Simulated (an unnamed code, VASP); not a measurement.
# GaAs: VASP beside the unnamed code, part 2 of 2

Wanted: the spread between two codes on one cell, functional and k mesh. The cell is taken from a series of runs on this material, whose earlier steps may have relaxed, scaled, displaced or heated it; both programs get it as it stands.

VASP 6.6.1 and the unnamed code.

So far: The structure; VASP: relaxation of cell and atoms, LDA; the unnamed code: relaxation of cell and atoms, LDA; Side by side.

### 5. VASP: zone-centre phonons, LDA

Level of this step: LDA; plane waves and PAW (Ga_d, As) (VASP).

Second derivatives magnify differences that forces hide, and they need a tight electronic threshold.

The input, INCAR:

```
SYSTEM = GaAs
PREC = Accurate
ENCUT = 500
EDIFF = 1E-08
NELM = 120
ISMEAR = 0
SIGMA = 0.01
LREAL = .FALSE.
ALGO = Normal
GGA = CA
NBANDS = 15
LORBIT = 11
LWAVE = .FALSE.
LCHARG = .FALSE.
ISIF = 2
IBRION = 8
LEPSILON = .TRUE.
LASPH = .TRUE.
GGA_COMPAT = .FALSE.
EFERMI = MIDGAP
KPAR = 2
```

The input, POSCAR:

```
GaAs
1.0
   -2.8015501385      0.0000000000      2.8015501385
    0.0000000000      2.8015501385      2.8015501385
   -2.8015501385      2.8015501385      0.0000000000
Ga As
1 1
Direct
    0.0000000000      0.0000000000      0.0000000000
    0.2500000000      0.2500000000      0.2500000000
```

The input, KPOINTS:

```
Automatic mesh
0
Gamma
12 12 12
0 0 0
```

The projector-augmented-wave data sets are Ga_d and As (LDA family, release 64).

Run with:

```sh
$ mpirun -np 2 vasp_std
```

Numbers of over 12 decimals in the logs are rounded to 6 here.

Output:

```text
[... set-up lines as in an earlier step ...]
 entering main loop
       N       E                     dE             d eps       ncg     rms          rms(c)
DAV:   1     0.788479960864E+02    0.78848E+02   -0.89081E+03  2215   0.161E+03
DAV:   2    -0.352173745849E+01   -0.82370E+02   -0.79016E+02  2405   0.306E+02
DAV:   3    -0.977552195796E+01   -0.62538E+01   -0.62282E+01  2685   0.677E+01
DAV:   4    -0.987518479008E+01   -0.99663E-01   -0.99633E-01  2491   0.951E+00
[...]
DAV:  11    -0.964195853497E+01   -0.47630E-05   -0.66661E-06  2545   0.405E-02    0.245E-03
DAV:  12    -0.964195841971E+01    0.11527E-06   -0.47705E-07  3112   0.101E-02    0.195E-03
DAV:  13    -0.964195842021E+01   -0.50568E-09   -0.68925E-08  2700   0.211E-03
   1 F= -.96419584E+01 E0= -.96419584E+01  d E =0.000000E+00
 Linear response reoptimize wavefunctions to high precision
DAV:   1    -0.964195842042E+01   -0.21146E-09   -0.12152E-09  2078   0.296E-04
DAV:   2    -0.964195842041E+01    0.10914E-10   -0.10420E-10  1563   0.106E-04
 Linear response G [H, r] |phi>, progress :
  Direction:   1
[...]
RMM:  15    -0.165597090481E+00   -0.17085E-08    0.71146E-08 14280   0.182E-05    0.897E-08
 first order change of Fermi-energy   0.10492E+01
 force on displaced ion       1 direction 1 :  -9.773  -0.000  -0.000
 Born effective charge ion    1 direction 1 :   2.046   0.000   0.000
 Linear response progress:
  Degree of freedom:   2/  2
       N       E                     dE             d eps       ncg     rms          rms(c)
RMM:   1    -0.451722270838E-01   -0.45172E-01    0.60995E-02 18824   0.154E+00
RMM:   2    -0.444156282933E-01    0.75660E-03   -0.42901E-03 15030   0.411E-01    0.828E-02
RMM:   3    -0.443769908368E-01    0.38637E-04   -0.37964E-04 16799   0.131E-01    0.455E-02
RMM:   4    -0.445349029109E-01   -0.15791E-03   -0.34452E-05 16667   0.573E-02    0.410E-03
[...]
RMM:   9    -0.445268330853E-01    0.86060E-07   -0.88692E-10 17619   0.248E-04    0.146E-05
RMM:  10    -0.445267597578E-01    0.73328E-07    0.15583E-09 16794   0.942E-05    0.451E-06
RMM:  11    -0.445267574736E-01    0.22842E-08   -0.51916E-10 16882   0.375E-05    0.143E-06
 first order change of Fermi-energy  -0.10501E+01
 force on displaced ion       2 direction 1 :  -9.723   0.000   0.000
 Born effective charge ion    2 direction 1 :  -2.110   0.000   0.000
 Born effective charges drift removed
 Linear response finished
```

From OUTCAR (step 5):

```text
  Total        0.0881566      0.0881566      0.0881566      0.0000000     -0.0000000      0.0000000
  in kB        3.2117395      3.2117395      3.2117395      0.0000000     -0.0000000      0.0000000
  external PRESSURE =       3.2117395 kB  Pullay stress =       0.0000000 kB

 POSITION                                       TOTAL-FORCE (eV/Angst)
 -----------------------------------------------------------------------------------
      0.00000      0.00000      0.00000         0.000000      0.000000      0.000000
     -1.40078      1.40078      1.40078        -0.000000     -0.000000     -0.000000
 -----------------------------------------------------------------------------------
    total drift:                                0.000001     -0.000001     -0.000000

 MACROSCOPIC STATIC DIELECTRIC TENSOR (including local field effects in DFT)
 ------------------------------------------------------
          17.628782     0.000000     0.000000
           0.000000    17.628782     0.000000
           0.000000     0.000000    17.628782
 ------------------------------------------------------

 MACROSCOPIC STATIC DIELECTRIC TENSOR IONIC CONTRIBUTION
 ------------------------------------------------------
           1.813910     0.000000     0.000000
           0.000000     1.813910    -0.000000
           0.000000    -0.000000     1.813910
 ------------------------------------------------------

[... 1 part as in an earlier step ...]

[... 1 further part left out ...]
```

With a direct gap this small, the dielectric response converges slowly with the mesh, so tensor and charges are uncertain; a mesh that holds the point of the least gap tends to give too large a tensor.

### 6. The unnamed code: zone-centre phonons, LDA

The same cell, functional (in two slightly different forms) and mesh now go to the unnamed code, which takes its cutoff from its data sets.

The cell is taken from a series of runs on this material, whose earlier steps may have relaxed, scaled, displaced or heated it; both programs get it as it stands.

The input, input.yaml:

```yaml
crystal:
  lattice:
    - [-2.8015501385, 0.0, 2.8015501385]
    - [0.0, 2.8015501385, 2.8015501385]
    - [-2.8015501385, 2.8015501385, 0.0]
  atoms:
    - { symbol: Ga, position: [0.0, 0.0, 0.0] }
    - { symbol: As, position: [0.25, 0.25, 0.25] }
kpoints:
  mp_grid: { grid: [12, 12, 12] }
hamiltonian:
  xc: lda
scf:
  occupations: { method: fixed }
output:
  eigenvalues: true
phonons:
  method: dfpt
  qmesh: [2, 2, 2]
  temperatures: { t_max: 1000, t_step: 50 }
  qpath:
    path:
      - [[0.0, 0.0, 0.0], [0.0, 0.5, 0.5], [0.0, 0.625, 0.375]]
      - [[-0.375, 0.375, 0.0], [0.0, 0.0, 0.0], [0.0, 0.5, 0.0], [-0.25, 0.5, 0.25], [0.0, 0.5, 0.5]]
    npoints: 12
```

Run with:

```sh
$ dft run input.yaml --threads 4 --pin off --max-ram 17408MiB --backend cpu --events-out ev --progress --plain --runs-dir out
```

Output:

```text
[...]
largest difference from the sums on the solved wave vectors: F 6.59e-2 eV, S 9.82e-5 and C_V 3.23e-5 eV/K
  zero-point energy: 0.067723 eV/cell   skipped modes (ω ≤ 0): 3   left out of the sums: 6.25e-5 of the cell's modes: C_V's classical limit lies that fraction below 3 k_B per atom; for a crystal, a wire or a layer, F and S can be off by more, and a phonons.interpolated_qmesh denser along its periods is the remedy for the sampling
[key lines of the parts left out:]
SCF converged after 8 iterations
Free energy (F): -8481.297562 eV
Fermi energy:    8.240040 eV
```

Elapsed: 2.5 min, on 4 threads of Arm Neoverse N1, shared host; peak memory 1.5 GiB.

### 7. Differences

What differs besides the data sets and the points named for the pairs above, as far as they apply: VASP's run holds the zone centre alone; VASP's response is taken on the typed mesh, the unnamed code refines its own for the field response alone; the data sets hold 28 valence electrons in the unnamed code (on its default PAW (the set named soft_2) files) and 18 in VASP. Total energies have different zeros and are not compared.

The two programs side by side:

```csv
quantity,unnamed code,VASP,difference
ε∞ xx,14.00,17.63,-20.58 %
ε∞ yy,14.00,17.63,-20.58 %
ε∞ zz,14.00,17.63,-20.58 %
Born charge of Ga1 (mean of the diagonal) (e),2.06,2.07,-0.01
Born charge of As2 (mean of the diagonal) (e),-2.06,-2.07,+0.01
optical mode 1 to 3 (cm⁻¹),268.7,270.9,-0.82 %
```

Modes are paired by rising frequency, not by their patterns, so a pair may set unlike modes beside each other; they are those without the splitting of longitudinal modes.

### 8. Outcome

```yaml
difference_in_volume_relaxation_of_cell_and_atoms_lda: -0.43 %
difference_in_eps_infinity_xx_zone_centre_phonons_lda: -21 %
```

What this shows: The difference in ε∞ xx is -21 % (zone-centre phonons, LDA), beyond the 5 % picked in this series as the mark of a large difference. The data sets hold unlike numbers of valence electrons (28 in the unnamed code and 18 in VASP), so part of the differences comes from the potentials. What causes the difference of the zone-centre phonons, LDA pair stays open here. 1 further run of this series is not shown here. How closely two codes agree says nothing of how well the functional describes the real material.

### Going back: too coarse a k mesh for the dielectric tensor

The dielectric tensor of VASP's phonon run in step 5 comes from a 12×12×12 mesh. It converges far more slowly with the k mesh than the energy does, because the transitions with the least energy weigh most and often lie in a small part of the zone. VASP doesn't warn of that, so only denser meshes can show it.

The rerun has a denser mesh (without the modes, to save time). Changes to INCAR:

```diff
-IBRION = 8
-KPAR = 2
```

KPOINTS:

```
Automatic mesh
0
Gamma
48 48 48
0 0 0
```

VASP rounds the bands to 16 for these ranks. The runs of the test:

| run | k mesh | ε∞ xx | Born charge xx of the first Ga (e) | Born charge xx of the first As (e) |
| --- | --- | --- | --- | --- |
| first run | 12×12×12 | 17.629 | 2.073 | -2.073 |
| the same again | 12×12×12 | 17.629 | 2.073 | -2.073 |
| test | 18×18×18 | 14.641 | 2.046 | -2.046 |
| test | 24×24×24 | 14.028 | 2.042 | -2.042 |
| test | 36×36×36 | 13.786 | 2.041 | -2.041 |
| rerun | 48×48×48 | 13.750 | 2.041 | -2.041 |

The last two rows agree within 0.036 in ε∞ and 0.001 e, so these results are converged in this setting to about that. The first run was on 2 MPI ranks of AMD EPYC 9R14 (Zen 4), shared host. The new runs used another build of VASP 6.6.1, and the rerun was on 8 MPI ranks of AMD EPYC (Zen 3) in a virtual machine, shared host.

ε∞ xx goes from 17.629 to 13.750 (-22.0 %). The new values replace the first ones. The other numbers above are still those of the first settings.

Beside the unnamed code, whose run is unchanged and keeps its own mesh (differences are the unnamed code less VASP):

| quantity | unnamed code | VASP, first | VASP, rerun | difference, first | difference, rerun |
| --- | --- | --- | --- | --- | --- |
| ε∞ xx | 14.000 | 17.629 | 13.750 | -3.629 | +0.250 |
| mean Born charge of the first Ga (e) | 2.062 | 2.073 | 2.041 | -0.011 | +0.020 |
| mean Born charge of the first As (e) | -2.062 | -2.073 | -2.041 | +0.011 | -0.020 |

The rerun lies closer to the unnamed code in some rows, and farther from it in others.

[Lines on the potential files, build, host, timing and source positions are cut from VASP's logs without a mark.]

[Logs are printed without paths, hosts, clocks, repeated set-up lines and the standing remarks that a program may print on its own settings, such as how far it seeks lower states.]

[Hosts, paths, dates, database ids (printed as entryN), source tags and the programs' standing remarks are cut or masked in the printed files.]
